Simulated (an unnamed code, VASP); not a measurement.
# SnTeSe in two plane-wave programs

One calculation is typed for both programs; each brings its own data sets. How far apart do they land? The cell is taken from a series of runs on this material, whose earlier steps may have relaxed, scaled, displaced or heated it; both programs get it as it stands.

Calculated with the unnamed code; plane waves, with VASP 6.6.1 beside it; PBE.

**1. The starting structure**

The cell holds 3 atoms: 1 Sn, 1 Se and 1 Te. Cell: a = 4.072 Å, b = 4.013 Å, c = 30.000 Å, α = 90.0°, β = 90.0°, γ = 120.5°. Vacuum lies along c.

**2. VASP: zone-centre phonons, PBE**

Second derivatives magnify differences that forces hide, and they need a tight electronic threshold.

Lines of VASP's logs that name or quote its potential files are left out.

Input file INCAR:

```
SYSTEM = SnTeSe
PREC = Accurate
ENCUT = 500
EDIFF = 1E-08
NELM = 120
ISMEAR = 1
SIGMA = 0.2
LREAL = .FALSE.
ALGO = Normal
GGA = PE
NBANDS = 19
LORBIT = 11
LWAVE = .FALSE.
LCHARG = .FALSE.
ISIF = 2
LDIPOL = .TRUE.
IDIPOL = 3
DIPOL = 0.5 0.5 0.332
LVHAR = .TRUE.
IBRION = 8
LASPH = .TRUE.
GGA_COMPAT = .FALSE.
NELMDL = -8
KPAR = 2
```

Input file POSCAR:

```
SnTeSe
1.0
    4.0724645243      0.0000000000      0.0000000000
   -2.0362322621      3.4577036608      0.0000000000
    0.0000000000      0.0000000000     30.0000000000
Sn Se Te
1 1 1
Direct
    0.0011371600      0.0022743201      0.3351618678
    0.3344096064      0.6688192130      0.3868849526
    0.6644532334      0.3289064670      0.2746198461
```

Input file KPOINTS:

```
Automatic mesh
0
Gamma
12 12 1
0 0 0
```

The projector-augmented-wave data sets are Sn_d, Se and Te (PBE family, release 64).

On the command line:

```sh
$ mpirun -np 2 vasp_std
```

Numbers of over 12 decimals in the logs are rounded to 6 here.

The log of the run:

```text
[banner, memory and clock lines left out]
running    2 mpi-ranks, on    1 nodes
 distrk:  each k-point on    1 cores,    2 groups
 distr:  one band on    1 cores,    1 groups

 POSCAR found type information on POSCAR SnSeTe
 POSCAR found :  3 types and       3 ions
 LDA part: xc-table for (Slater+PW92), standard interpolation
 POSCAR, INCAR and KPOINTS ok, starting setup
 FFT: planning ... GRIDC
 FFT: planning ... GRID_SOFT
 FFT: planning ... GRID
 WAVECAR not read
 entering main loop
       N       E                     dE             d eps       ncg     rms          rms(c)
DAV:   1     0.165545624495E+03    0.16555E+03   -0.99667E+03  1978   0.968E+02
DAV:   2     0.727512830353E+01   -0.15827E+03   -0.15517E+03  2166   0.209E+02
DAV:   3    -0.106325631955E+02   -0.17908E+02   -0.17821E+02  2108   0.808E+01
DAV:   4    -0.111869036853E+02   -0.55434E+00   -0.55324E+00  2249   0.170E+01
DAV:   5    -0.112014340160E+02   -0.14530E-01   -0.14530E-01  2475   0.257E+00
DAV:   6    -0.112015763041E+02   -0.14229E-03   -0.14229E-03  2298   0.231E-01
DAV:   7    -0.112015824530E+02   -0.61488E-05   -0.61488E-05  2499   0.432E-02
DAV:   8    -0.112015825456E+02   -0.92615E-07   -0.92333E-07  2311   0.530E-03    0.562E+00
DAV:   9    -0.110163528123E+02    0.18523E+00   -0.64871E-01  2127   0.634E+00    0.341E+00
DAV:  10    -0.110180437055E+02   -0.16909E-02   -0.38758E-01  1841   0.345E+00    0.963E-01
DAV:  11    -0.110062450814E+02    0.11799E-01   -0.13580E-01  1947   0.171E+00    0.334E-01
DAV:  12    -0.110051015392E+02    0.11435E-02   -0.74107E-03  1942   0.678E-01    0.216E-01
DAV:  13    -0.110051532855E+02   -0.51746E-04   -0.28145E-03  2001   0.232E-01    0.942E-02
DAV:  14    -0.110051193530E+02    0.33932E-04   -0.10598E-03  2116   0.158E-01    0.372E-02
[...]
DAV:  24    -0.110053291502E+02   -0.19442E-05   -0.26601E-08  1837   0.575E-04    0.427E-04
DAV:  25    -0.110053302217E+02   -0.10715E-05   -0.21456E-08  1792   0.582E-04    0.262E-04
DAV:  26    -0.110053306852E+02   -0.46351E-06   -0.23164E-09  1773   0.241E-04    0.118E-04
DAV:  27    -0.110053310336E+02   -0.34834E-06   -0.11806E-09  1600   0.151E-04    0.988E-05
DAV:  28    -0.110053312169E+02   -0.18333E-06   -0.42641E-10  1766   0.130E-04    0.858E-05
DAV:  29    -0.110053312545E+02   -0.37610E-07    0.10765E-09  1789   0.598E-05    0.444E-05
DAV:  30    -0.110053312784E+02   -0.23879E-07    0.11769E-09  1633   0.456E-05    0.280E-05
DAV:  31    -0.110053312817E+02   -0.33715E-08    0.12928E-09  1411   0.202E-05
   1 F= -.11005331E+02 E0= -.11005061E+02  d E =-.811403E-03
 Linear response reoptimize wavefunctions to high precision
DAV:   1    -0.110053312843E+02   -0.25493E-08    0.12880E-09  1680   0.205E-05
DAV:   2    -0.110053312843E+02    0.18190E-10    0.13059E-09  1252   0.675E-06
DAV:   3    -0.110053312843E+02   -0.32742E-10    0.13005E-09  1111   0.327E-06
 Linear response DOF=           9
 Linear response progress:
  Degree of freedom:   1/  9
       N       E                     dE             d eps       ncg     rms          rms(c)
RMM:   1    -0.210215951152E+00   -0.21022E+00    0.60461E-01  3328   0.125E+01
RMM:   2    -0.215664965800E+00   -0.54490E-02   -0.14430E-02  5101   0.862E-01    0.790E-02
RMM:   3    -0.215564851970E+00    0.10011E-03   -0.12179E-03  5561   0.242E-01    0.415E-02
RMM:   4    -0.215344840538E+00    0.22001E-03   -0.12390E-04  5721   0.785E-02    0.201E-02
RMM:   5    -0.215228234873E+00    0.11661E-03   -0.20694E-05  5557   0.330E-02    0.526E-03
RMM:   6    -0.215228904161E+00   -0.66929E-06   -0.26139E-06  6243   0.126E-02    0.272E-03
RMM:   7    -0.215237454396E+00   -0.85502E-05   -0.32586E-07  6036   0.493E-03    0.257E-04
RMM:   8    -0.215237335934E+00    0.11846E-06   -0.18686E-08  6344   0.198E-03    0.248E-04
RMM:   9    -0.215238785130E+00   -0.14492E-05    0.22289E-08  6083   0.874E-04    0.339E-05
RMM:  10    -0.215238890500E+00   -0.10537E-06    0.51402E-08  6537   0.403E-04    0.260E-05
RMM:  11    -0.215238858145E+00    0.32355E-07    0.34591E-08  6347   0.194E-04    0.121E-05
RMM:  12    -0.215238810748E+00    0.47397E-07    0.27362E-08  6312   0.101E-04    0.523E-06
[...]
RMM:   8    -0.804036752694E-01   -0.13034E-05   -0.78864E-08  5956   0.476E-04    0.999E-05
RMM:   9    -0.804038583578E-01   -0.18309E-06    0.22937E-07  6128   0.166E-04    0.410E-05
RMM:  10    -0.804037148365E-01    0.14352E-06    0.94162E-08  5634   0.862E-05    0.899E-06
RMM:  11    -0.804037481252E-01   -0.33289E-07   -0.18162E-08  6460   0.291E-05    0.633E-06
RMM:  12    -0.804037803740E-01   -0.32249E-07    0.26834E-08  5573   0.116E-05    0.223E-06
RMM:  13    -0.804037853324E-01   -0.49585E-08    0.10908E-08  5794   0.431E-06    0.819E-07
 first order change of Fermi-energy  -0.22171E-03
 force on displaced ion       2 direction 1 :  -2.016  -0.003   0.000
 Linear response progress:
  Degree of freedom:   5/  9
       N       E                     dE             d eps       ncg     rms          rms(c)
RMM:   1    -0.802360046942E-01   -0.80236E-01    0.84246E-02  3740   0.136E+00
RMM:   2    -0.796494328243E-01    0.58657E-03   -0.26558E-03  2785   0.263E-01    0.844E-02
RMM:   3    -0.798384429458E-01   -0.18901E-03   -0.18219E-04  3118   0.759E-02    0.443E-02
[...]
RMM:   6    -0.103499549405E+00   -0.10530E-03   -0.10184E-05  3356   0.162E-02    0.105E-02
RMM:   7    -0.103598391091E+00   -0.98842E-04   -0.89118E-06  3264   0.110E-02    0.226E-03
RMM:   8    -0.103607589333E+00   -0.91982E-05   -0.80328E-07  3386   0.331E-03    0.178E-03
RMM:   9    -0.103659990667E+00   -0.52401E-04   -0.18223E-06  3053   0.376E-03    0.118E-03
RMM:  10    -0.103672905684E+00   -0.12915E-04   -0.67069E-07  3153   0.177E-03    0.499E-04
RMM:  11    -0.103687299265E+00   -0.14394E-04   -0.92165E-07  2969   0.192E-03    0.343E-04
RMM:  12    -0.103686940408E+00    0.35886E-06   -0.13681E-07  3461   0.652E-04    0.201E-04
RMM:  13    -0.103687378598E+00   -0.43819E-06   -0.13163E-08  3094   0.915E-04    0.128E-04
RMM:  14    -0.103686611410E+00    0.76719E-06   -0.47931E-07  3538   0.225E-04    0.588E-05
[...]
RMM:  18    -0.103683921538E+00    0.72893E-07    0.19526E-08  3405   0.368E-05    0.774E-06
RMM:  19    -0.103683882770E+00    0.38768E-07    0.67598E-09  3289   0.205E-05    0.370E-06
RMM:  20    -0.103683949950E+00   -0.67180E-07   -0.21200E-09  3146   0.107E-05    0.153E-06
RMM:  21    -0.103684032353E+00   -0.82403E-07    0.10239E-08  3194   0.728E-06    0.151E-06
RMM:  22    -0.103684132886E+00   -0.10053E-06   -0.77102E-10  3064   0.512E-06    0.814E-07
RMM:  23    -0.103684184189E+00   -0.51303E-07   -0.23600E-09  2881   0.372E-06    0.677E-07
RMM:  24    -0.103684196906E+00   -0.12717E-07   -0.22703E-09  2242   0.272E-06    0.400E-07
RMM:  25    -0.103684200942E+00   -0.40358E-08   -0.10775E-09  1958   0.222E-06    0.105E-07
 first order change of Fermi-energy  -0.52481E+00
 force on displaced ion       2 direction 3 :  -0.000  -0.162  -8.210
 Linear response progress:
  Degree of freedom:   7/  9
       N       E                     dE             d eps       ncg     rms          rms(c)
RMM:   1    -0.441751611236E-01   -0.44175E-01    0.32347E-02  6326   0.892E-01
RMM:   2    -0.439123440813E-01    0.26282E-03   -0.20961E-03  4989   0.235E-01    0.612E-02
RMM:   3    -0.440314578718E-01   -0.11911E-03   -0.14478E-04  5487   0.697E-02    0.424E-02
RMM:   4    -0.441514939044E-01   -0.12004E-03   -0.18752E-05  5587   0.273E-02    0.145E-02
RMM:   5    -0.442119520966E-01   -0.60458E-04   -0.25177E-06  5694   0.108E-02    0.294E-03
RMM:   6    -0.442140406021E-01   -0.20885E-05   -0.21673E-07  5641   0.386E-03    0.499E-04
RMM:   7    -0.442151253773E-01   -0.10848E-05    0.19741E-07  5856   0.103E-03    0.224E-04
RMM:   8    -0.442158900109E-01   -0.76463E-06    0.10111E-07  5732   0.378E-04    0.488E-05
RMM:   9    -0.442159534985E-01   -0.63488E-07    0.13227E-07  6303   0.122E-04    0.276E-05
RMM:  10    -0.442159404535E-01    0.13045E-07    0.35443E-08  5800   0.439E-05    0.111E-05
RMM:  11    -0.442159409199E-01   -0.46642E-09   -0.66924E-09  5560   0.218E-05    0.343E-06
 first order change of Fermi-energy  -0.50034E-04
 force on displaced ion       3 direction 1 :  -1.930   0.002  -0.000
 Linear response progress:
  Degree of freedom:   8/  9
       N       E                     dE             d eps       ncg     rms          rms(c)
RMM:   1    -0.437500685752E-01   -0.43750E-01    0.31527E-02  3680   0.882E-01
RMM:   2    -0.435416581677E-01    0.20841E-03   -0.19987E-03  2916   0.231E-01    0.612E-02
RMM:   3    -0.436588589067E-01   -0.11720E-03   -0.13437E-04  3197   0.684E-02    0.405E-02
RMM:   4    -0.437893651111E-01   -0.13051E-03   -0.20524E-05  3235   0.284E-02    0.120E-02
RMM:   5    -0.438381355922E-01   -0.48770E-04   -0.21279E-06  3361   0.101E-02    0.326E-03
RMM:   6    -0.438382359875E-01   -0.10040E-06   -0.36968E-07  3192   0.323E-03    0.186E-03
RMM:   7    -0.438397049465E-01   -0.14690E-05   -0.79282E-08  3229   0.199E-03    0.346E-04
RMM:   8    -0.438409665891E-01   -0.12616E-05   -0.42784E-08  3369   0.584E-04    0.161E-04
RMM:   9    -0.438414778925E-01   -0.51130E-06    0.76027E-08  3276   0.254E-04    0.281E-05
RMM:  10    -0.438414826491E-01   -0.47566E-08    0.47215E-08  3555   0.847E-05    0.135E-05
 first order change of Fermi-energy  -0.11209E+00
 force on displaced ion       3 direction 2 :  -0.000  -1.752   0.089
 Linear response progress:
  Degree of freedom:   9/  9
       N       E                     dE             d eps       ncg     rms          rms(c)
RMM:   1    -0.800526264172E-01   -0.80053E-01    0.41195E-02  3704   0.135E+00
RMM:   2    -0.707159615804E-01    0.93367E-02   -0.79075E-03  3277   0.421E-01    0.186E-01
RMM:   3    -0.699575090470E-01    0.75845E-03   -0.52515E-03  3224   0.268E-01    0.154E-01
RMM:   4    -0.683425187099E-01    0.16150E-02   -0.61185E-04  2931   0.112E-01    0.572E-02
RMM:   5    -0.683571116322E-01   -0.14593E-04   -0.13506E-04  3153   0.507E-02    0.243E-02
RMM:   6    -0.684239344661E-01   -0.66823E-04   -0.11354E-05  3355   0.171E-02    0.133E-02
RMM:   7    -0.685221028639E-01   -0.98168E-04   -0.61736E-06  3044   0.105E-02    0.240E-03
RMM:   8    -0.685372782630E-01   -0.15175E-04   -0.11551E-06  3447   0.435E-03    0.165E-03
RMM:   9    -0.685855229760E-01   -0.48245E-04   -0.14305E-06  3081   0.346E-03    0.846E-04
RMM:  10    -0.686010957067E-01   -0.15573E-04   -0.47186E-07  3208   0.166E-03    0.581E-04
RMM:  11    -0.686152033354E-01   -0.14108E-04   -0.93666E-07  2989   0.201E-03    0.258E-04
RMM:  12    -0.686158341287E-01   -0.63079E-06   -0.35028E-07  3414   0.651E-04    0.202E-04
RMM:  13    -0.686161260677E-01   -0.29194E-06   -0.96779E-09  3071   0.891E-04    0.856E-05
RMM:  14    -0.686154126498E-01    0.71342E-06   -0.59909E-07  3491   0.308E-04    0.601E-05
[...]
RMM:  19    -0.686127754387E-01    0.11037E-06   -0.47305E-09  3296   0.260E-05    0.235E-06
RMM:  20    -0.686128198362E-01   -0.44397E-07    0.12783E-08  3342   0.769E-06    0.140E-06
RMM:  21    -0.686129024865E-01   -0.82650E-07    0.85687E-09  2953   0.873E-06    0.118E-06
RMM:  22    -0.686129515340E-01   -0.49048E-07   -0.27749E-09  3057   0.369E-06    0.828E-07
RMM:  23    -0.686130322074E-01   -0.80673E-07    0.12899E-09  2969   0.377E-06    0.334E-07
RMM:  24    -0.686130454593E-01   -0.13252E-07    0.19901E-09  2024   0.167E-06    0.173E-07
RMM:  25    -0.686130556756E-01   -0.10216E-07    0.42256E-10  2204   0.171E-06    0.103E-07
RMM:  26    -0.686130581345E-01   -0.24589E-08    0.13677E-09  1700   0.130E-06    0.438E-08
 first order change of Fermi-energy  -0.12613E+01
 force on displaced ion       3 direction 3 :   0.000   0.095  -6.193
 Linear response finished
```

OUTCAR, selected parts (step 2):

```text
ion  position               nearest neighbor table
   1  0.001  0.002  0.335-   2 2.78   2 2.81   2 2.81   3 2.95   3 2.95   3 2.95
   2  0.334  0.669  0.387-   1 2.78   1 2.81   1 2.81
   3  0.664  0.329  0.275-   1 2.95   1 2.95   1 2.95

  LATTYP: Found a base centered orthorhombic cell.
 ALAT       =     4.0724645243
 B/A-ratio  =     1.6980890270
 C/A-ratio  =     7.3665466749

 Subroutine GETGRP returns: Found  2 space group operations
 (whereof  2 operations were pure point group operations)

The static configuration has the point symmetry C_1h.

 Found     43 irreducible k-points:

   k-points           NKPTS =     43   k-points in BZ     NKDIM =     43   number of bands    NBANDS=     19

   dimension x,y,z NGX =    30 NGY =   30 NGZ =  224
   dimension x,y,z NGXF=    60 NGYF=   60 NGZF=  448

   ENCUT  =  500.0 eV  36.75 Ry    6.06 a.u.   7.43  7.32 54.70*2*pi/ulx,y,z

   NELECT =      26.0000    total number of electrons

 k-points in reciprocal lattice and weights: Automatic mesh
   0.00000000  0.00000000  0.00000000       0.007
   0.08333333 -0.00000000  0.00000000       0.028
   0.16666667  0.00000000  0.00000000       0.028
   0.25000000  0.00000000  0.00000000       0.028
   0.33333333  0.00000000  0.00000000       0.028
   0.41666667  0.00000000  0.00000000       0.028
   0.50000000  0.00000000  0.00000000       0.014
   0.00000000  0.08333333  0.00000000       0.014
   0.08333333  0.08333333  0.00000000       0.028
[...]
0.16666667  0.41666667  0.00000000       0.014
   0.00000000  0.50000000  0.00000000       0.007

 dipolmoment           0.000000      0.000000      0.029141 electrons x Angstroem

 average (electrostatic) potential at core
       1-110.3688       2 -61.1469       3 -97.0363

  Total       -0.6228318     -0.3216522      0.0265068     -0.0000000     -0.0015057     -0.0000000
  in kB       -2.3621911     -1.2199184      0.1005314     -0.0000000     -0.0057107     -0.0000000
  external PRESSURE =      -1.1605260 kB  Pullay stress =       0.0000000 kB

  energy-cutoff  :      500.00
  volume of cell :      422.44
      direct lattice vectors                 reciprocal lattice vectors
     4.072464524  0.000000000  0.000000000     0.245551556  0.144604642  0.000000000
    -2.036232262  3.457703661  0.000000000     0.000000000  0.289209284  0.000000000
     0.000000000  0.000000000 30.000000000     0.000000000  0.000000000  0.033333333

 POSITION                                       TOTAL-FORCE (eV/Angst)
 -----------------------------------------------------------------------------------
     -0.00000      0.00786     10.05486        -0.000000     -0.000102     -0.003019
     -0.00000      2.31258     11.60655        -0.000000     -0.000219      0.012835
      2.03623      1.13726      8.23860         0.000000      0.000321     -0.009816
 -----------------------------------------------------------------------------------
    total drift:                                0.000000      0.000235     -0.000435

 Eigenvectors and eigenvalues of the dynamical matrix
 ----------------------------------------------------

   1 f  =    5.990777 THz    37.641160 2PiTHz  199.830801 cm-1    24.775850 meV
             X         Y         Z           dx          dy          dz
     -0.000000  0.007864 10.054856    -0.000000   -0.018462   -0.559962
     -0.000000  2.312579 11.606549     0.000000    0.027793    0.804708
      2.036232  1.137261  8.238595    -0.000000   -0.004354    0.194306

   2 f  =    3.815952 THz    23.976332 2PiTHz  127.286449 cm-1    15.781501 meV
             X         Y         Z           dx          dy          dz
     -0.000000  0.007864 10.054856    -0.000000   -0.034220    0.291060
     -0.000000  2.312579 11.606549     0.000000    0.010169    0.409990
      2.036232  1.137261  8.238595     0.000000    0.025002   -0.863304

   3 f  =    3.445184 THz    21.646728 2PiTHz  114.918959 cm-1    14.248129 meV
             X         Y         Z           dx          dy          dz
     -0.000000  0.007864 10.054856    -0.000000   -0.730367   -0.000835
     -0.000000  2.312579 11.606549     0.000000    0.652545   -0.043927
      2.036232  1.137261  8.238595     0.000000    0.195884    0.021167

   4 f  =    3.245695 THz    20.393306 2PiTHz  108.264747 cm-1    13.423112 meV
             X         Y         Z           dx          dy          dz
     -0.000000  0.007864 10.054856     0.742121   -0.000000    0.000000
     -0.000000  2.312579 11.606549    -0.631236    0.000000   -0.000000
      2.036232  1.137261  8.238595    -0.225383    0.000000    0.000000

   5 f  =    2.378782 THz    14.946325 2PiTHz   79.347612 cm-1     9.837846 meV
             X         Y         Z           dx          dy          dz
     -0.000000  0.007864 10.054856     0.283809    0.000000    0.000000
     -0.000000  2.312579 11.606549     0.600564    0.000000   -0.000000
      2.036232  1.137261  8.238595    -0.747513   -0.000000   -0.000000

   6 f  =    2.250862 THz    14.142586 2PiTHz   75.080690 cm-1     9.308815 meV
             X         Y         Z           dx          dy          dz
     -0.000000  0.007864 10.054856    -0.000000    0.311531    0.004062
     -0.000000  2.312579 11.606549    -0.000000    0.575885   -0.006914
      2.036232  1.137261  8.238595     0.000000   -0.755234   -0.029352

   7 f/i=    0.010513 THz     0.066052 2PiTHz    0.350660 cm-1     0.043476 meV
             X         Y         Z           dx          dy          dz
     -0.000000  0.007864 10.054856     0.000000   -0.606621   -0.000585
     -0.000000  2.312579 11.606549     0.000000   -0.491408   -0.000650
      2.036232  1.137261  8.238595     0.000000   -0.624923   -0.000346

   8 f/i=    0.012637 THz     0.079400 2PiTHz    0.421523 cm-1     0.052262 meV
             X         Y         Z           dx          dy          dz
     -0.000000  0.007864 10.054856     0.607214    0.000000    0.000000
     -0.000000  2.312579 11.606549     0.490780    0.000000    0.000000
      2.036232  1.137261  8.238595     0.624841    0.000000    0.000000

   9 f/i=    1.283911 THz     8.067053 2PiTHz   42.826672 cm-1     5.309828 meV
             X         Y         Z           dx          dy          dz
     -0.000000  0.007864 10.054856     0.000000    0.003362   -0.775699
     -0.000000  2.312579 11.606549    -0.000000   -0.013564   -0.427054
      2.036232  1.137261  8.238595     0.000000    0.008829   -0.464373

 ELASTIC MODULI CONTR FROM IONIC RELAXATION (kBar)
 Direction    XX          YY          ZZ          XY          YZ          ZX
 --------------------------------------------------------------------------------
 XX         -42.4990    -32.0096    -66.1290     -0.0000      9.2499      0.0000
 YY         -32.0096    -52.5357    -70.1365     -0.0000     -8.1423     -0.0000
 ZZ         -66.1290    -70.1365   -141.8018     -0.0000      2.2728      0.0000
 XY          -0.0000     -0.0000     -0.0000     -5.4881     -0.0000      0.8361
 YZ           9.2499     -8.1423      2.2728     -0.0000    -18.6339     -0.0000
 ZX           0.0000     -0.0000      0.0000      0.8361     -0.0000    -63.3716
 --------------------------------------------------------------------------------

 vacuum level on the upper side and lower side of the slab         2.364         1.989
```

Energies printed during the response cycles are not total energies of the cell.

**Going back: the dipole correction in a response run**

The input of VASP's phonon run in step 2 combines linear response (IBRION = 8) with the dipole correction (LDIPOL). VASP doesn't warn of that, but in this version the combination can spoil the modes that move atoms along the normal. The modes show it: a free slab can be moved in any direction at no cost, so three of them must be zero, yet only two lie within 10 cm⁻¹ of zero.

The rerun leaves the dipole correction out. Changes to INCAR:

```diff
-LDIPOL = .TRUE.
-IDIPOL = 3
-DIPOL = 0.5 0.5 0.332
-LVHAR = .TRUE.
-KPAR = 2
+KPAR = 16
```

KPAR shares the k points among the ranks. The runs side by side:

| run | LDIPOL |
| --- | --- |
| first run | on |
| rerun | off |
| finite displacements | on |

The modes in cm⁻¹, with imaginary ones negative and each column sorted, so that a row need not be the same vibration throughout:

| no. | first run | rerun | finite displacements |
| --- | --- | --- | --- |
| 1 | -42.8 | -0.4 | -0.3 |
| 2 | -0.4 | -0.4 | -0.2 |
| 3 | -0.4 | 0.0 | -0.1 |
| 4 | 75.1 | 75.1 | 75.1 |
| 5 | 79.3 | 79.4 | 79.3 |
| 6 | 108.3 | 108.2 | 108.4 |
| 7 | 114.9 | 114.9 | 115.0 |
| 8 | 127.3 | 131.3 | 131.4 |
| 9 | 199.8 | 205.3 | 205.6 |

Finite displacements (IBRION = 6) are an independent check, and do work with the dipole correction. Row by row, the rerun and that check differ by at most 0.3 cm⁻¹. The first run was on 2 MPI ranks of AMD EPYC 7R13 (Zen 3), shared host. The new runs used another build of VASP 6.6.1, on 16 MPI ranks of AMD EPYC (Zen 3) in a virtual machine, shared host.

Row by row, the first run and the rerun differ most at no. 1 (-42.8 against -0.4 cm⁻¹) and no. 9 (199.8 against 205.3 cm⁻¹). These values supersede the first ones. Other numbers and conclusions above still rest on the first settings, and may be off too.

(Part 1 of 2 ends here.)

[Lines on the potential files, build, host, timing and source positions are cut from VASP's logs without a mark.]

[Logs are printed without paths, hosts, clocks, repeated set-up lines and the standing remarks that a program may print on its own settings, such as how far it seeks lower states.]

[Hosts, paths, dates, database ids (printed as entryN), source tags and the programs' standing remarks are cut or masked in the printed files.]

[VASP runs that did not converge can be left out without a line of their own.]
